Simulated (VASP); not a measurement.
# PbSe (Clausthalite) in VASP: notebook, part 2 of 2

VASP 6.6.1. The steps go on from the part before.

**3. Single point, LDA**

This run uses another cell than the first one, of 51.81 Å³/atom, 1.221 times its volume.

Contents of INCAR:

```
SYSTEM = PbSe
ALGO = Normal
DIPOL = 0.5 0.5 0.500
EDIFF = 1E-6
ENCUT = 400
GGA = CA
GGA_COMPAT = .FALSE.
IDIPOL = 3
ISIF = 2
ISMEAR = -1
LASPH = .TRUE.
LCHARG = .FALSE.
LDIPOL = .TRUE.
LREAL = .FALSE.
LWAVE = .FALSE.
NBANDS = 28
NELM = 120
NELMDL = -8
PREC = Accurate
SIGMA = 0.1
```

Contents of KPOINTS:

```
k-points
0
G
  3 3 1
  0 0 0
```

Contents of POSCAR:

```
PbSe
1.0
    4.3284130000      0.0000000000      0.0000000000
    0.0000000000      4.3284130000      0.0000000000
    0.0000000000      0.0000000000     11.0606501841
Pb Se
2 2
Direct
    0.0000000000      0.0000000000      0.3616423929
    0.5000000000      0.5000000000      0.6383576071
    0.5000000000      0.5000000000      0.3616423929
    0.0000000000      0.0000000000      0.6383576071
```

Potentials or basis: VASP PAW LDA potentials, release 64 (Pb_d, Se).

The run is started by

```sh
$ cat potpaw_LDA.64/Pb_d/POTCAR potpaw_LDA.64/Se/POTCAR > POTCAR
$ mpirun -np 1 vasp_std > vasp.out
```

It took 10 s on 1 thread of AMD EPYC 9R14 (Zen 4), shared host; peak memory 0.15 GiB.

The run converged. Its results:

- Free energy: -18.2010 eV
- Largest force: 0.796 eV/Å
- Band gap on the k mesh: 1.90 eV, direct

Forces in eV/Å, atoms in the order of the input:
```
Pb   0.000  0.000  0.796
Pb   0.000  0.000 -0.796
Se   0.000  0.000  0.500
Se   0.000  0.000 -0.500
```

Levels at points of the mesh, in eV from the valence-band top:
| k point | band 17 | band 18 | band 19 | band 20 | band 21 | band 22 | band 23 | band 24 |
| --- | --- | --- | --- | --- | --- | --- | --- | --- |
| (0.00, 0.00, 0.00) | -2.04 | -1.33 | -1.33 | -0.35 | 2.03 | 3.89 | 4.71 | 4.92 |

Caveat: the k points lie up to 0.48 Å⁻¹ apart; spin-orbit coupling is left out, which moves the levels of the heavy elements.

**4. Single point, LDA**

This run uses another cell than the first one, of 61.17 Å³/atom, 1.441 times its volume.

Contents of INCAR:

```
SYSTEM = PbSe
PREC = Accurate
ENCUT = 400
EDIFF = 1E-6
ISMEAR = -1
SIGMA = 0.1
LREAL = .FALSE.
LASPH = .TRUE.
NELM = 120
ALGO = Normal
ISIF = 2
LWAVE = .FALSE.
LCHARG = .FALSE.
LDIPOL = .TRUE.
IDIPOL = 3
DIPOL = 0.5 0.5 0.500
NBANDS = 28
GGA_COMPAT = .FALSE.
NELMDL = -8
```

Contents of KPOINTS:

```
Automatic mesh
0
G
  3 3 1
  0 0 0
```

Contents of POSCAR:

```
PbSe
1.0
    4.3284130000      0.0000000000      0.0000000000
    0.0000000000      4.3284130000      0.0000000000
    0.0000000000      0.0000000000     13.0606501841
Pb Se
2 2
Direct
    0.0000000000      0.0000000000      0.3828293331
    0.5000000000      0.5000000000      0.6171706669
    0.5000000000      0.5000000000      0.3828293331
    0.0000000000      0.0000000000      0.6171706669
```

Potentials or basis: VASP PAW LDA potentials, release 64 (Pb_d, Se).

The run is started by

```sh
$ cat potpaw_LDA.64/Pb_d/POTCAR potpaw_LDA.64/Se/POTCAR > POTCAR
$ mpirun -np 1 vasp_std > vasp.out
```

OUTCAR:

```text
SYSTEM = PbSe
   PREC = Accurate
   ENCUT = 400
   EDIFF = 1E-6
   ISMEAR = -1
   LREAL = .FALSE.
   LASPH = .TRUE.
   NELM = 120
   ISIF = 2
   NELMDL = -8

 ion  position               nearest neighbor table
   1  0.000  0.000  0.383-   3 3.06   3 3.06   3 3.06   3 3.06   4 3.06
   2  0.500  0.500  0.617-   4 3.06   4 3.06   4 3.06   4 3.06   3 3.06
   3  0.500  0.500  0.383-   1 3.06   1 3.06   1 3.06   1 3.06   2 3.06
   4  0.000  0.000  0.617-   2 3.06   2 3.06   2 3.06   2 3.06   1 3.06

  LATTYP: Found a simple tetragonal cell.
[... 276 lines left out ...]
  --------------------------------------------------------------------------------------
  -------------------------------------------------------------------------------------
  Total       -3.1213924     -3.1213924     -4.0292299      0.0000000      0.0000000      0.0000000
  in kB      -20.4379233    -20.4379233    -26.3821662      0.0000000      0.0000000      0.0000000
  external PRESSURE =     -22.4193376 kB  Pullay stress =       0.0000000 kB

 VOLUME and BASIS-vectors are now :
 -----------------------------------------------------------------------------
  energy-cutoff  :      400.00
  volume of cell :      244.69
      direct lattice vectors                 reciprocal lattice vectors
     4.328413000  0.000000000  0.000000000     0.231031558  0.000000000  0.000000000
     0.000000000  4.328413000  0.000000000     0.000000000  0.231031558  0.000000000
     0.000000000  0.000000000 13.060650184     0.000000000  0.000000000  0.076565867

 POSITION                                       TOTAL-FORCE (eV/Angst)
 -----------------------------------------------------------------------------------
      0.00000      0.00000      5.00000        -0.000000      0.000000      0.800031
      2.16421      2.16421      8.06065         0.000000      0.000000     -0.800031
      2.16421      2.16421      5.00000        -0.000000     -0.000000      0.498806
      0.00000      0.00000      8.06065        -0.000000      0.000000     -0.498806
 -----------------------------------------------------------------------------------
    total drift:                                0.000000     -0.000000     -0.000000

  FREE ENERGIE OF THE ION-ELECTRON SYSTEM (eV)
  ---------------------------------------------------
  free  energy   TOTEN  =       -18.1961013959 eV

  energy  without entropy=      -18.1959218666  energy(sigma->0) =      -18.19601163

 vacuum level on the upper side and lower side of the slab         3.870         3.870
```

OSZICAR:

```text
N       E                     dE             d eps       ncg     rms          rms(c)
DAV:   1     0.361246790308E+03    0.36125E+03   -0.15185E+04   176   0.101E+03
DAV:   2     0.250587721419E+02   -0.33619E+03   -0.32841E+03   184   0.311E+02
DAV:   3    -0.173456764413E+02   -0.42404E+02   -0.41919E+02   224   0.138E+02
[... 13 lines left out ...]
DAV:  17    -0.181960201748E+02   -0.47821E-03   -0.60281E-05   180   0.281E-02    0.851E-03
DAV:  18    -0.181960730385E+02   -0.52864E-04   -0.54507E-06   184   0.888E-03    0.333E-03
DAV:  19    -0.181960993580E+02   -0.26319E-04   -0.36151E-06   152   0.659E-03    0.836E-04
DAV:  20    -0.181961012170E+02   -0.18590E-05   -0.35855E-07   156   0.336E-03    0.458E-04
DAV:  21    -0.181961013959E+02   -0.17892E-06   -0.47982E-08   152   0.124E-03
   1 F= -.18196101E+02 E0= -.18196012E+02  d E =-.179529E-03
```

stdout:

```text
POSCAR found type information on POSCAR PbSe
 POSCAR found :  2 types and       4 ions
 scaLAPACK will be used
 LDA part: xc-table for (Slater(with rela. corr.)+CA(PZ))
 , standard interpolation
 POSCAR, INCAR and KPOINTS ok, starting setup
 FFT: planning ... GRIDC
 FFT: planning ... GRID_SOFT
 FFT: planning ... GRID
 WAVECAR not read
 entering main loop
```

It took 13 s on 1 thread of AMD EPYC 9R14 (Zen 4), shared host; peak memory 0.17 GiB.

Results:

| Quantity | Value |
| --- | --- |
| Free energy | -18.1961 eV |
| Largest force | 0.800 eV/Å |
| Band gap on the k mesh | 1.86 eV, direct |

Forces in eV/Å, atoms in the order of the input:
```
Pb   0.000  0.000  0.800
Pb   0.000  0.000 -0.800
Se   0.000  0.000  0.499
Se   0.000  0.000 -0.499
```

Caveat: the k points lie up to 0.48 Å⁻¹ apart; spin-orbit coupling is left out, which moves the levels of the heavy elements.

**5. Single point, LDA**

This run uses another cell than the first one, of 75.22 Å³/atom, 1.773 times its volume.

Contents of INCAR:

```
  PREC = Accurate
  ENCUT = 400
  EDIFF = 1E-6
  ISMEAR = -1
  SIGMA = 0.1
  LREAL = False
  LASPH = True
  NELM = 120
  ALGO = Normal
  ISIF = 2
  LWAVE = False
  LCHARG = False
  LDIPOL = True
  IDIPOL = 3
  DIPOL = 0.5 0.5 0.500
  GGA = CA
  NBANDS = 28
  GGA_COMPAT = False
  NELMDL = -8
```

Contents of KPOINTS:

```
regular mesh
0
Gamma
  3 3 1
```

Contents of POSCAR:

```
PbSe
1.0
    4.3284130000      0.0000000000      0.0000000000
    0.0000000000      4.3284130000      0.0000000000
    0.0000000000      0.0000000000     16.0606501841
Pb Se
2 2
Direct
    0.0000000000      0.0000000000      0.4047158693
    0.5000000000      0.5000000000      0.5952841307
    0.5000000000      0.5000000000      0.4047158693
    0.0000000000      0.0000000000      0.5952841307
```

The run is started by

```sh
$ cat potpaw_LDA.64/Pb_d/POTCAR potpaw_LDA.64/Se/POTCAR > POTCAR
$ mpirun -np 1 vasp_std > vasp.out
```

Wall time 16 s (1 thread of AMD EPYC 9R14 (Zen 4), shared host); peak memory 0.19 GiB.

The run converged. Its results:

```yaml
Free_energy: -18.1967 eV
Largest_force: 0.800 eV/Å
Band_gap_on_the_k_mesh: 1.86 eV, direct
```

Forces on the atoms (eV/Å):
```
Pb   0.000  0.000  0.800
Pb   0.000  0.000 -0.800
Se   0.000  0.000  0.498
Se   0.000  0.000 -0.498
```

Levels at points of the mesh, in eV from the valence-band top:
```csv
k point,band 18,band 19,band 20,band 21,band 22,band 23
"(0.00, 0.00, 0.00)",-1.33,-1.33,-0.36,1.95,4.13,4.70
```

Caveat: the k points lie up to 0.48 Å⁻¹ apart; spin-orbit coupling is left out, which moves the levels of the heavy elements.

**6. Single point, LDA**

This run uses another cell than the first one, of 89.28 Å³/atom, 2.104 times its volume.

Contents of INCAR:

```
SYSTEM = PbSe
PREC = Accurate
ENCUT = 400
EDIFF = 1E-6
ISMEAR = -1
SIGMA = 0.1
LREAL = .FALSE.
LASPH = .TRUE.
NELM = 120
ALGO = Normal
ISIF = 2
LWAVE = .FALSE.
LCHARG = .FALSE.
LDIPOL = .TRUE.
IDIPOL = 3
DIPOL = 0.5 0.5 0.500
GGA = CA
NBANDS = 28
GGA_COMPAT = .FALSE.
NELMDL = -8
```

Contents of KPOINTS:

```
regular mesh
0
G
  3 3 1
  0 0 0
```

Contents of POSCAR:

```
PbSe
1.0
    4.3284130000      0.0000000000      0.0000000000
    0.0000000000      4.3284130000      0.0000000000
    0.0000000000      0.0000000000     19.0606501841
Pb Se
2 2
Direct
    0.0000000000      0.0000000000      0.4197128599
    0.5000000000      0.5000000000      0.5802871401
    0.5000000000      0.5000000000      0.4197128599
    0.0000000000      0.0000000000      0.5802871401
```

Potentials or basis: VASP PAW LDA potentials, release 64 (Pb_d, Se).

The run is started by

```sh
$ cat potpaw_LDA.64/Pb_d/POTCAR potpaw_LDA.64/Se/POTCAR > POTCAR
$ mpirun -np 1 vasp_std > vasp.out
```

Run time: 20 s. Hardware: 1 thread of AMD EPYC 9R14 (Zen 4), shared host; peak memory 0.21 GiB.

Results (log left out):

```yaml
Free_energy: -18.1972 eV
Largest_force: 0.802 eV/Å
Band_gap_on_the_k_mesh: 1.86 eV, direct
```

Forces in eV/Å, atoms in the order of the input:
```
Pb   0.000  0.000  0.802
Pb   0.000  0.000 -0.802
Se   0.000  0.000  0.499
Se   0.000  0.000 -0.499
```

Levels at points of the mesh, in eV from the valence-band top:
| k point | band 16 | band 17 | band 18 | band 19 | band 20 | band 21 | band 22 | band 23 | band 24 | band 25 |
| --- | --- | --- | --- | --- | --- | --- | --- | --- | --- | --- |
| (0.00, 0.00, 0.00) | -2.04 | -2.04 | -1.33 | -1.33 | -0.36 | 1.95 | 4.17 | 4.73 | 4.92 | 5.21 |

Caveat: the k points lie up to 0.48 Å⁻¹ apart; spin-orbit coupling is left out, which moves the levels of the heavy elements.

**7. Summary**

| cell | gap on the mesh (eV) | largest force (eV/Å) |
| --- | --- | --- |
| a = 4.328, b = 4.328, c = 9.061 Å, 4 atoms | 2.13 | 0.72 |
| a = 4.328, b = 4.328, c = 11.061 Å, 4 atoms | 1.90 | 0.80 |
| a = 4.328, b = 4.328, c = 13.061 Å, 4 atoms | 1.86 | 0.80 |
| a = 4.328, b = 4.328, c = 16.061 Å, 4 atoms | 1.86 | 0.80 |
| a = 4.328, b = 4.328, c = 19.061 Å, 4 atoms | 1.86 | 0.80 |

Alike in all rows: task single point; level LDA; potentials or basis VASP PAW LDA potentials, release 64 (Pb_d, Se); no spin polarisation; k mesh 3 × 3 × 1; cutoff (eV) 400; smearing fermi-dirac 0.1 eV.

Caveats: all runs use coarse meshes; spin-orbit coupling is left out, which moves the levels of the heavy elements.

Total energies depend on the potentials used, so only differences within one code and one set of settings carry meaning.

A closer look at the VASP input:

There is a warning in the output of one of the VASP runs behind these results (PbSe, LDA, 3×3×1 mesh; its input isn't in this part, but step 7 uses its results):

```
The minimum charge density times volume of the cell along the axis
of the dipole correction is larger 1E-1, which could mean that your
workfunction is not accurate as there is no field free region in
your cell. Please consider either increasing the size of your cell
along the dipole correction (vacuum dimension) or perhaps
increasing the precision of your calculation.
```

The vacuum is too thin. The density hasn't died away where the dipole correction puts its step in the potential, so the correction isn't reliable.

The run was repeated with 8 Å more vacuum around the slab, and nothing else changed.

The warning no longer appears.

|  | first run | second run |
| --- | --- | --- |
| gap on the k mesh (eV) | 2.13 | 1.86 |
| energy per atom, σ → 0 (eV) | -4.5764 | -4.5492 |
| largest force on an atom, counting any that are held fixed (eV/Å) | 0.723 | 0.801 |

With the change the energy per atom rises by 0.0272 eV and the gap falls by 0.27 eV. As far as this setting goes, the second run's values are the better ones. The other settings are as before, and weren't tested. The second run is a new one, and none of those above.

Both runs used VASP 6.6.1, the later one in a build with local bug fixes that don't change this comparison. The second took 21 s on one core of an Intel Xeon Platinum 8259CL, on a shared host.
